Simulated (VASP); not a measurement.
Here is a VASP 6.6.1 calculation.

INCAR

```
SYSTEM = Mg
  PREC = Accurate
  ENCUT = 600
  EDIFF = 1E-6
  ISMEAR = -1
  SIGMA = 0.1
  LREAL = .FALSE.
  LASPH = .TRUE.
  NELM = 120
  ALGO = Normal
  ISIF = 2
  LWAVE = .FALSE.
  LCHARG = .TRUE.
  GGA = PE
  LELF = .TRUE.
  LVHAR = .TRUE.
  NBANDS = 11
  GGA_COMPAT = .FALSE.
```

Contents of KPOINTS:

```
Automatic mesh
0
G
  14 14 13
  0 0 0
```

POSCAR

```
Mg
1.0
    2.5171844316      0.0000000000      0.0000000000
   -1.2585922158      2.1799456638      0.0000000000
    0.0000000000      0.0000000000      2.3404628134
Mg
1
Direct
    0.0000000000      0.0000000000      0.0000000000
```

Potentials or basis: VASP PAW PBE potentials, release 64 (Mg_sv).

Run with:

```sh
$ cat potpaw_PBE.64/Mg_sv/POTCAR > POTCAR
$ mpirun -np 1 vasp_std > vasp.out
```

Question: What does it give for the band gap on the k mesh?

Answer: Zero (band 5 reaches 9.76 eV, above the bottom of band 6 at 4.24 eV).

Question: Predict the pressure.

Answer: 67.3 GPa.

Stress tensor (GPa, compression positive):
```
67.25  0.00  0.00
 0.00 67.25  0.00
 0.00  0.00 67.51
```

Caveat: the cutoff is under 1.25 times the usual one of these potentials, so pressure, stress and relaxed cells hold a basis-set (Pulay) error.

Follow-up:

A setting needs another look in the VASP run above. ENCUT = 600 eV leaves little margin over the default cutoff (ENMAX) of the Mg_sv potential. An incomplete basis shows most in the stress, where it acts as a false pressure (Pulay stress), and so also in a relaxed cell. The usual choice for stresses is about 1.3 times the largest ENMAX.

So the calculation was run again with this line in the INCAR, and nothing else changed:

```
ENCUT = 650
```

|  | first run | second run |
| --- | --- | --- |
| pressure (GPa) | 67.34 | 66.58 |

With the change the pressure falls by 0.76 GPa. As far as this setting goes, the second run's values are the better ones. The other settings and the input cell are as before, and weren't tested.

Both runs used VASP 6.6.1, the later one in a build with local bug fixes that don't change this comparison. The second took 15 s on one core of an Intel Xeon Platinum 8259CL, on a shared host.
